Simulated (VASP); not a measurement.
The system is Al3C4.

```
Al C
1.0
     3.91124    0.00000    0.00000
     0.00000    3.91124    0.00000
     0.00000    0.00000    5.68537
Al C
3 4
Cartesian
  0.0000 0.0000 1.3571
  0.0000 0.0000 4.3282
  1.9556 1.9556 0.0000
  1.2423 1.2423 2.8427
  2.6689 2.6689 2.8427
  2.6689 1.2423 2.8427
  1.2423 2.6689 2.8427
```

The cell was built from a structure type or drawn by symmetry, and may not be a known phase.

| Item | Value |
| --- | --- |
| Program | VASP 6.6.1 |
| Task | relaxation of cell and atoms |
| Functional | PBE |
| Potentials or basis | VASP PAW PBE potentials, release 64 (Al, C) |
| Cutoff | 600 eV |
| k mesh | 4 × 4 × 4 |
| Occupations | gaussian, width 0.1 eV |
| Spin | no spin polarisation |

At the start: pressure -2.2 GPa; volume 12.42 Å³/atom.

**Question.** How do energy, volume and symmetry change on relaxing?

**Answer.** Over 15 steps the energy falls by 190.1 meV/atom and the volume is 11.70 Å³/atom (-5.8 %); space group P4/mmm (No. 123, to 0.1 Å) before and after.

Step by step:
```tsv
step	energy change (eV)	largest force (eV/Å)	pressure (GPa)	volume (Å³)
1	0.0000	2.6792	-2.19	86.97
2	0.3626	4.7283	-10.61	84.65
3	-0.4237	1.1599	-9.09	86.09
4	-0.7938	1.4877	5.50	77.84
5	-0.8035	1.4094	3.17	78.90
6	-1.0090	1.8411	9.99	77.83
7	-1.0358	1.0121	8.11	78.08
8	-1.2326	0.6612	4.27	79.86
9	-1.3234	0.3687	1.02	81.58
10	-1.3255	0.2212	-0.11	82.15
11	-1.3271	0.2742	0.39	81.90
12	-1.3271	0.2566	0.25	81.97
13	-1.3300	0.1021	-0.26	81.95
14	-1.3302	0.0578	-0.15	81.95
15	-1.3304	0.0061	0.01	81.89
```

Final structure:
```
CELL_PARAMETERS angstrom
4.13962 0.00000 0.00000
0.00000 4.13962 0.00000
0.00000 0.00000 4.77899
ATOMIC_POSITIONS crystal
Al 0.00000 0.00000 0.25982
Al 0.00000 0.00000 0.74018
Al 0.50000 0.50000 0.00000
C 0.32014 0.32014 0.50000
C 0.67986 0.67986 0.50000
C 0.67986 0.32014 0.50000
C 0.32014 0.67986 0.50000
```

Caveat: the k points lie up to 0.38 Å⁻¹ apart in the final cell; the highest band isn't always empty, so the run may have too few bands; a cell axis changed by over 15 % at a fixed basis, so the end point is rough.

Run time: the PBE cell relaxation behind this (7 atoms in its input) took 1.9 min of wall time on one MPI rank of AMD EPYC 9R45 (Zen 5). The command was `mpirun -np 1 vasp_std > vasp.out`. The host was shared with other jobs, which can slow a run.

A second look at the settings:

There is a warning in the output of the VASP run above:

```
Your highest band is occupied at some k-points! Unless you are
performing a calculation for an insulator or semiconductor, without
unoccupied bands, you have included TOO FEW BANDS!! Please increase
the parameter NBANDS in file INCAR to ensure that the highest band
is unoccupied at all k-points. It is always recommended to include
a few unoccupied bands to accelerate the convergence of
molecular-dynamics runs (even for insulators or semiconductors),
since the presence of unoccupied bands improves wavefunction
prediction and helps to suppress 'band-crossings'.
```

With 16 bands the highest one wasn't always empty. A run without an empty band can't tell whether further states should be occupied, and if they should, its results are off.

The run was repeated with this line in the INCAR, and nothing else changed:

```
NBANDS = 23
```

The warning no longer appears.

|  | first run | second run |
| --- | --- | --- |
| relaxed volume per atom (Å³) | 11.70 | 11.70 |
| relaxed length of the first cell vector (Å) | 4.140 | 4.140 |
| relaxed length of the third cell vector (Å) | 4.779 | 4.779 |

Here the values hardly move, which could only be known by checking. The table's cell vectors are those of the input file, which needn't be the axes named or drawn above.

Both runs used VASP 6.6.1, the later one in a build with local bug fixes. The second took 168 s on one core of an Intel Xeon 6975P-C, on a shared host.
